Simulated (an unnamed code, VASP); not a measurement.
**Mo3H in VASP and in the unnamed code**

Contents of INCAR:

```
SYSTEM = Mo3H
PREC     = Accurate       ! precision mode
ENCUT    = 600            ! plane-wave cutoff, eV
EDIFF    = 1E-6           ! SCF threshold, eV
ISMEAR   = 0              ! smearing method
SIGMA    = 0.2            ! smearing width, eV
LREAL    = .False.        ! projectors in reciprocal space
LASPH    = .True.         ! aspherical terms in the spheres
NELM     = 100            ! most SCF steps
ALGO     = Normal         ! electronic algorithm
ISIF     = 3              ! what is computed and relaxed
LWAVE    = .False.        ! write WAVECAR
LCHARG   = .False.        ! write CHGCAR
GGA      = PE             ! functional
IBRION   = 2              ! ionic algorithm
NSW      = 36             ! ionic steps
EDIFFG   = -0.08          ! ionic threshold
```

File KPOINTS:

```
Automatic mesh
0
Gamma
  5 5 5
  0 0 0
```

POSCAR

```
Mo3H
1.0
    4.4364498900      0.0000000000      0.0000000000
   -2.2182249500      3.8420783100      0.0000000000
    0.0000000000      0.0000000000      4.3106259500
H Mo
1 3
Direct
    0.0000000000      0.0000000000      0.0000000000
    0.3333333300      0.6666666700      0.5000000000
    0.6666666700      0.3333333300      0.5000000000
    0.0000000000      0.0000000000      0.5000000000
```

Input for the unnamed code:

```yaml
crystal:
  lattice:
    - [4.43644989, 0.0, 0.0]
    - [-2.21822495, 3.84207831, 0.0]
    - [0.0, 0.0, 4.31062595]
  atoms:
    - { symbol: H, position: [0.0, 0.0, 0.0] }
    - { symbol: Mo, position: [0.33333333, 0.66666667, 0.5] }
    - { symbol: Mo, position: [0.66666667, 0.33333333, 0.5] }
    - { symbol: Mo, position: [0.0, 0.0, 0.5] }
basis:
  ecutwfc: 420
kpoints:
  mp_grid: { grid: [5, 5, 5] }
hamiltonian:
  xc: pbe
scf:
  occupations: { method: gaussian, width: 0.2 }
  lower_state_search: "off"
output:
  forces: true
  stress: true
  eigenvalues: true
relax:
  adjacent_minimum: "off"
  f_tol: 0.08
  max_steps: 16
  cell: { stress_tol: 0.8 }
```

Alike in both runs: task relaxation of cell and atoms; functional PBE; k mesh 5 × 5 × 5; occupations gaussian, width 0.2 eV; no spin polarisation.

```csv
,VASP,unnamed code
version,VASP 6.6.1,unnamed code
potentials or method,"VASP PAW PBE potentials, release 64 (H, Mo_sv), cutoff 600 eV","scalar-relativistic, plane waves, PAW"
valence electrons in the cell,43,43
```

|  | VASP | unnamed code | unnamed code less VASP |
| --- | --- | --- | --- |
| gap on the k mesh at the Fermi level, each at its own relaxed structure (eV) | none | none | - |
| relaxed volume (Å³/atom) | 15.21 | 15.21 | +0.005 |
| relaxed length of the cell vector where the two differ most in proportion (Å) | 3.296 | 3.299 | +0.0025 |

A gap of «none» marks a metal or a gap that the smearing closes.

Noted on VASP's run: the volume moved by over 15 %; too few bands were computed for a metal, which may touch its energy and stress.

Run times:

|  | VASP | unnamed code |
| --- | --- | --- |
| wall time | not given | 14 s |
| run on | 1 core | 1 thread |
| processor | Intel Xeon 6975P-C (Granite Rapids) | Arm Neoverse V2 |
| launch command | `mpirun -np 1 vasp_std > vasp.out` | `dft run input.yaml --threads 1 --pin off --max-ram 2560MiB --backend cpu --events-out ev --progress --plain --runs-dir out` |

Each time is that of a single run on a host shared with other jobs, which can slow it. The unnamed code's time covers its whole relaxation, of 8 steps. The unnamed code was a development build.

A second look at the settings:

There is a warning in the output of the VASP run above:

```
Your highest band is occupied at some k-points! Unless you are
performing a calculation for an insulator or semiconductor, without
unoccupied bands, you have included TOO FEW BANDS!! Please increase
the parameter NBANDS in file INCAR to ensure that the highest band
is unoccupied at all k-points. It is always recommended to include
a few unoccupied bands to accelerate the convergence of
molecular-dynamics runs (even for insulators or semiconductors),
since the presence of unoccupied bands improves wavefunction
prediction and helps to suppress 'band-crossings'.
```

With 25 bands the highest one wasn't always empty. A run without an empty band can't tell whether further states should be occupied, and if they should, its results are off.

The run was repeated with this line in the INCAR, all else as before:

```
NBANDS = 35
```

The warning no longer appears.

|  | first run | second run |
| --- | --- | --- |
| relaxed volume per atom (Å³) | 15.21 | 15.21 |
| relaxed length of the third cell vector (Å) | 3.296 | 3.300 |

Here the values hardly move, which could only be known by checking.

Both runs used VASP 6.6.1, the later one in a build with local bug fixes.
